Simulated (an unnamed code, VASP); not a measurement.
# HfO2 in two plane-wave programs, part 3 of 3

One calculation is typed for both programs; each brings its own data sets. How far apart do they land? The cell is taken from a series of runs on this material, whose earlier steps may have relaxed, scaled, displaced or heated it; both programs get it as it stands.

VASP 6.6.1 and the unnamed code.

So far: The structure; the unnamed code: zone-centre phonons, PBE, pair 1; VASP: zone-centre phonons, PBE, pair 1; Side by side.

## 5. VASP: zone-centre phonons, PBE, pair 2

Level of this step: PBE; plane waves and PAW (Hf_pv, O) (VASP).

Second derivatives magnify differences that forces hide, and they need a tight electronic threshold.

INCAR reads:

```
SYSTEM = HfO2
PREC = Accurate
ENCUT = 600
EDIFF = 1E-08
NELM = 120
ISMEAR = 0
SIGMA = 0.01
LREAL = .FALSE.
ALGO = Normal
GGA = PE
NBANDS = 17
LASPH = .TRUE.
LORBIT = 11
LWAVE = .FALSE.
LCHARG = .FALSE.
ISIF = 2
LDIPOL = .TRUE.
IDIPOL = 3
DIPOL = 0.5 0.5 0.348
LVHAR = .TRUE.
IBRION = 8
GGA_COMPAT = .FALSE.
EFERMI = MIDGAP
NELMDL = -8
KPAR = 2
```

POSCAR reads:

```
HfO2
1.0
    3.1181450886      0.0000000000      0.0000000000
   -1.5590725443      2.7003928594      0.0000000000
    0.0000000000      0.0000000000     28.7000000000
Hf O
1 2
Direct
    0.3333333333      0.6666666667      0.3484320557
    0.6666666666      0.3333333334      0.3890345353
    0.6666666666      0.3333333334      0.3078295760
```

KPOINTS reads:

```
Automatic mesh
0
Gamma
12 12 1
0 0 0
```

Potentials, in the order of the species: Hf_pv and O (PBE family, release 64).

Started as:

```sh
$ mpirun -np 2 vasp_std
```

Numbers of over 12 decimals in the logs are rounded to 6 here.

Output:

```text
[... set-up lines as in an earlier step ...]
 entering main loop
       N       E                     dE             d eps       ncg     rms          rms(c)
DAV:   1     0.146696245864E+03    0.14670E+03   -0.10907E+04   806   0.108E+03
DAV:   2    -0.132773358895E+02   -0.15997E+03   -0.15297E+03   897   0.223E+02
DAV:   3    -0.333636191238E+02   -0.20086E+02   -0.20021E+02   784   0.823E+01
DAV:   4    -0.337115964759E+02   -0.34798E+00   -0.34684E+00  1011   0.119E+01
[...]
DAV:  27    -0.281450316476E+02   -0.32365E-07    0.29689E-10   667   0.538E-05    0.129E-05
DAV:  28    -0.281450316674E+02   -0.19760E-07    0.24514E-10   505   0.457E-05    0.177E-05
DAV:  29    -0.281450316757E+02   -0.83721E-08    0.38200E-10   495   0.264E-05
   1 F= -.28145032E+02 E0= -.28145032E+02  d E =0.000000E+00
 Linear response reoptimize wavefunctions to high precision
DAV:   1    -0.281450316774E+02   -0.16369E-08    0.39302E-10   612   0.132E-05
DAV:   2    -0.281450316774E+02   -0.69122E-10    0.39032E-10   420   0.262E-06
 Linear response DOF=           4
 Linear response progress:
[...]
RMM:  12    -0.360756620389E+00   -0.62687E-07   -0.23366E-07  4968   0.422E-05    0.446E-05
RMM:  13    -0.360756688309E+00   -0.67920E-07   -0.82775E-08  4895   0.239E-05    0.107E-05
RMM:  14    -0.360756697413E+00   -0.91033E-08   -0.71854E-08  4715   0.197E-05    0.689E-06
 first order change of Fermi-energy  -0.80740E-04
 force on displaced ion       2 direction 1 :  -2.122   0.005   0.002
 Linear response progress:
  Degree of freedom:   4/  4
       N       E                     dE             d eps       ncg     rms          rms(c)
RMM:   1    -0.417224516196E+00   -0.41722E+00    0.23271E-01  1567   0.404E+00
RMM:   2    -0.390211317622E+00    0.27013E-01   -0.12904E-02  1054   0.785E-01    0.757E-01
RMM:   3    -0.390608723072E+00   -0.39741E-03   -0.73871E-03   975   0.465E-01    0.488E-01
RMM:   4    -0.390783295232E+00   -0.17457E-03   -0.39293E-03   982   0.347E-01    0.300E-01
[...]
RMM:  22    -0.391078269859E+00   -0.24404E-07   -0.50680E-08  1090   0.228E-05    0.986E-07
RMM:  23    -0.391078312721E+00   -0.42862E-07   -0.32662E-08  1107   0.231E-05    0.276E-07
RMM:  24    -0.391078315116E+00   -0.23948E-08   -0.24988E-08   900   0.192E-05    0.217E-07
 first order change of Fermi-energy  -0.23784E+01
 force on displaced ion       2 direction 3 :   0.000  -0.000 -19.248
 Linear response finished
```

Parts of OUTCAR (step 5):

```text
  Total       -0.5591558     -0.5591558     -0.4497437      0.0000000      0.0000000      0.0000000
  in kB       -3.7071339     -3.7071339     -2.9817453      0.0000000      0.0000000      0.0000000
  external PRESSURE =      -3.4653377 kB  Pullay stress =       0.0000000 kB

 POSITION                                       TOTAL-FORCE (eV/Angst)
 -----------------------------------------------------------------------------------
     -0.00000      1.80026     10.00000         0.000000     -0.000000      0.000000
      1.55907      0.90013     11.16529        -0.000000      0.000000     -0.157230
      1.55907      0.90013      8.83471        -0.000000      0.000000      0.157230
 -----------------------------------------------------------------------------------
    total drift:                                0.000001     -0.000001     -0.000131

[... 2 further parts left out ...]
```

## 6. The unnamed code: zone-centre phonons, PBE, pair 2

The same cell, functional and mesh now go to the unnamed code, which takes its cutoff from its data sets.

The cell is taken from a series of runs on this material, whose earlier steps may have relaxed, scaled, displaced or heated it; both programs get it as it stands.

input.yaml reads:

```yaml
crystal:
  lattice:
    - [3.1181450886, 0.0, 0.0]
    - [-1.5590725443, 2.7003928594, 0.0]
    - [0.0, 0.0, 28.7]
  atoms:
    - { symbol: Hf, position: [0.3333333333, 0.6666666667, 0.3484320557] }
    - { symbol: O, position: [0.6666666667, 0.3333333333, 0.3890345354] }
    - { symbol: O, position: [0.6666666667, 0.3333333333, 0.3078295761] }
  periodic: [true, true, false]
kpoints:
  mp_grid: { grid: [12, 12, 1] }
hamiltonian:
  xc: pbe
  pseudopotentials: { kind: paw, paw: { folder: soft_1 } }
scf:
  occupations: { method: fixed }
output:
  eigenvalues: true
phonons:
  method: dfpt
```

Started as:

```sh
$ dft run input.yaml --threads 4 --pin off --max-ram 16384MiB --backend cpu --events-out ev --progress --plain --runs-dir out
```

Output:

```text
[...]
Crystal: 3 atoms, lattice volume = 241.660 Å³
Basis set: ecut = 420 eV, 4667 PW (Γ), exchange–correlation on 48×48×384 points (8 copies of the dense FFT grid, shifted against one another)
Bands: 23, of which v1, the nominal top of the filled ones, is band 19 counted from 1 (18 counted from 0)
Symmetry: 12 space group operations
[...]
k-point 2: bands = [... 15 lower, -10.8602, -10.2229, -10.1945, -8.2084, -4.7642, -2.3552, -2.0061, -1.8906]
  k-point 42: bands = [... 15 lower, -11.1504, -10.1727, -9.8972, -8.2657, -6.1150, -2.3957, -1.1192, -0.2004]
[...]
ASR residual: 2.006e-4 → 0.000e0 eV/Å²; symmetrization residual: 6.723e-6 eV/Å²
[...]
ASR residual per site (eV/Å²): 2.01e-4 1.71e-4 1.67e-4
  Γ frequencies (cm⁻¹): -182.67 -182.67 0.00 0.00 0.00 362.45 362.45 539.03 682.39
[...]
[key lines of the parts left out:]
SCF converged after 12 iterations
Free energy (F): -16860.207758 eV
Fermi energy:    -8.155326 eV
```

Elapsed: 43 s, on 4 threads of Arm Neoverse V2, shared host; peak memory 1.1 GiB.

## 7. Comparison

What differs besides the data sets and the points named for the pairs above, as far as they apply: the data sets hold 38 valence electrons in the unnamed code (on its PAW soft_1 files) and 22 in VASP. Total energies have different zeros and are not compared.

Compared:

| quantity | unnamed code | VASP | difference |
| --- | --- | --- | --- |
| frequency 8 of the sorted lists (cm⁻¹) | 539.0 | 493.6 | +45.5 |

That frequency is where the two lists differ most. Here are all the zone-centre modes by rising frequency (cm⁻¹; imaginary ones negative). Three are rigid translations and should lie at zero:

| program | modes |
| --- | --- |
| unnamed code | -182.7, -182.7, 0.0, 0.0, 0.0, 362.4, 362.4, 539.0, 682.4 |
| VASP | -189.6, -189.6, -42.5, 0.0, 0.0, 357.0, 357.0, 493.6, 681.4 |

Not compared: the zone-centre modes one by one (VASP has an acoustic mode far from zero). Where the cell holds vacuum, a pressure given here is an average over it and none of the material.

## 8. Results

```yaml
difference_in_frequency_8_of_the_sorted_lists_zone_centre_phonons_pbe_pair_1: 45 cm⁻¹
difference_in_frequency_8_of_the_sorted_lists_zone_centre_phonons_pbe_pair_2: 45 cm⁻¹
```

In words: The difference in frequency 8 of the sorted lists is 45 cm⁻¹ (zone-centre phonons, PBE, pair 1). The data sets hold unlike numbers of valence electrons (38 in the unnamed code and 22 in VASP), so part of the differences may come from the potentials. What causes the difference of the zone-centre phonons, PBE, pair 1 pair stays open here. What causes the difference of the zone-centre phonons, PBE, pair 2 pair stays open here. 1 further pair of this series is not shown here. How closely two codes agree says nothing of how well the functional describes the real material.

## Going back: the dipole correction in a response run

Step 3, named below, is in an earlier part.

The input of VASP's phonon run in step 5 combines linear response (IBRION = 8) with the dipole correction (LDIPOL). VASP doesn't warn of that, but in this version the combination can spoil the modes that move atoms along the normal. The modes show it: a free slab can be moved in any direction at no cost, so three of them must be zero, yet only two lie within 10 cm⁻¹ of zero.

The rerun leaves the dipole correction out. Changes to INCAR:

```diff
-LDIPOL = .TRUE.
-IDIPOL = 3
-DIPOL = 0.5 0.5 0.348
-LVHAR = .TRUE.
-KPAR = 2
+KPAR = 8
```

KPAR shares the k points among the ranks. Before and after:

| run | LDIPOL |
| --- | --- |
| first run | on |
| rerun | off |
| finite displacements | on |

The modes in cm⁻¹, with imaginary ones negative and each column sorted, so that a row need not be the same vibration throughout:

| no. | first run | rerun | finite displacements | unnamed code, unchanged |
| --- | --- | --- | --- | --- |
| 1 | -189.6 | -189.6 | -189.7 | -182.7 |
| 2 | -189.6 | -189.6 | -189.7 | -182.7 |
| 3 | -42.5 | 0.0 | 0.0 | 0.0 |
| 4 | 0.0 | 0.0 | 0.0 | 0.0 |
| 5 | 0.0 | 0.0 | 0.0 | 0.0 |
| 6 | 357.0 | 357.0 | 357.2 | 362.4 |
| 7 | 357.0 | 357.0 | 357.2 | 362.4 |
| 8 | 493.6 | 531.1 | 536.8 | 539.0 |
| 9 | 681.4 | 680.8 | 680.8 | 682.4 |

Finite displacements (IBRION = 6) are an independent check, and do work with the dipole correction. Row by row, the rerun and that check differ by at most 5.8 cm⁻¹. Differences are taken before rounding. The first run was on 2 MPI ranks of AMD EPYC 7R43 (Zen 3), shared host. The new runs used another build of VASP 6.6.1, on 8 MPI ranks of AMD EPYC (Zen 5) in a virtual machine, shared host.

Other runs of this study shared this setting, and were rerun too (modes are numbered from the lowest):

| run | quantity | first | rerun |
| --- | --- | --- | --- |
| PBE phonon run (step 3) | mode 3 (cm⁻¹) | -41.8 | -0.1 |
|  | mode 8 (cm⁻¹) | 501.2 | 538.4 |

Row by row, the first run and the rerun differ most at no. 3 (-42.5 against 0.0 cm⁻¹) and no. 8 (493.6 against 531.1 cm⁻¹). Row by row, the rerun and the unnamed code differ most at no. 1 (-189.6 against -182.7 cm⁻¹) and no. 8 (531.1 against 539.0 cm⁻¹). The new values replace the first ones. The other numbers above are still those of the first settings.

[Lines on the potential files, build, host, timing and source positions are cut from VASP's logs without a mark.]

[Logs are printed without paths, hosts, clocks, repeated set-up lines and the standing remarks that a program may print on its own settings, such as how far it seeks lower states.]

[Hosts, paths, dates, database ids (printed as entryN), source tags and the programs' standing remarks are cut or masked in the printed files.]

[VASP runs that did not converge can be left out without a line of their own.]
